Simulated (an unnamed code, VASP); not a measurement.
**One calculation of Si3Sb, two programs**

```
CELL_PARAMETERS angstrom
4.13875 0.00000 0.00000
0.00000 4.13875 0.00000
0.00000 0.00000 4.13875
ATOMIC_POSITIONS crystal
Si 0.00000 0.50000 0.50000
Si 0.50000 0.00000 0.50000
Si 0.50000 0.50000 0.00000
Sb 0.00000 0.00000 0.00000
```

Alike in both runs: task relaxation of cell and atoms; functional PBE; k mesh 4 × 4 × 4; occupations gaussian, width 0.1 eV; no spin polarisation.

|  | VASP | unnamed code |
| --- | --- | --- |
| version | VASP 6.6.1 | unnamed code |
| potentials or method | VASP PAW PBE potentials, release 64 (Si, Sb), cutoff 600 eV | scalar-relativistic, plane waves, PAW |
| valence electrons in the cell | 17 | 27 |

|  | VASP | unnamed code | unnamed code less VASP |
| --- | --- | --- | --- |
| gap on the k mesh at the Fermi level, each at its own relaxed structure (eV) | none | none | - |
| relaxed volume (Å³/atom) | 18.79 | 18.79 | +0.002 |
| relaxed cell length with the largest relative difference (Å) | 4.220 | 4.220 | +0.0001 |

A gap of «none» marks a metal or a gap that the smearing closes. VASP's potentials hold 17 valence electrons a cell and the unnamed code's 27, so a difference there can come from the potentials and not from the codes.

The k mesh is coarse, so the values compare programs but aren't converged. Spin-orbit coupling is off throughout. Noted on VASP's run: too few bands were computed for a metal, which may touch its energy and stress.

Time and hardware:

|  | VASP | unnamed code |
| --- | --- | --- |
| wall time | not given | 4.3 s |
| run on | 1 core | 1 thread |
| processor | Intel Xeon Platinum 8488C (Sapphire Rapids) | Arm Neoverse V2 |
| launch command | `mpirun -np 1 vasp_std > vasp.out` | `dft run input.yaml --threads 1 --pin off --max-ram 2560MiB --backend cpu --events-out ev --progress --plain --runs-dir out` |

Each run was timed once on a host shared with other jobs, which can slow it. The unnamed code's time covers its whole relaxation, of 5 steps. The unnamed code was a development build. These times show the scale of the cost.

Checking the settings:

There is a warning in the output of the VASP run above:

```
Your highest band is occupied at some k-points! Unless you are
performing a calculation for an insulator or semiconductor, without
unoccupied bands, you have included TOO FEW BANDS!! Please increase
the parameter NBANDS in file INCAR to ensure that the highest band
is unoccupied at all k-points. It is always recommended to include
a few unoccupied bands to accelerate the convergence of
molecular-dynamics runs (even for insulators or semiconductors),
since the presence of unoccupied bands improves wavefunction
prediction and helps to suppress 'band-crossings'.
```

With 12 bands the highest one wasn't always empty. A run without an empty band can't tell whether further states should be occupied, and if they should, its results are off.

So the calculation was run again with this line in the INCAR, all else as before:

```
NBANDS = 18
```

The warning no longer appears.

|  | first run | second run |
| --- | --- | --- |
| relaxed volume per atom (Å³) | 18.79 | 18.79 |
| relaxed length of the first cell vector (Å) | 4.220 | 4.220 |

Here the values hardly move, which could only be known by checking.

Both runs used VASP 6.6.1, the later one in a build with local bug fixes.
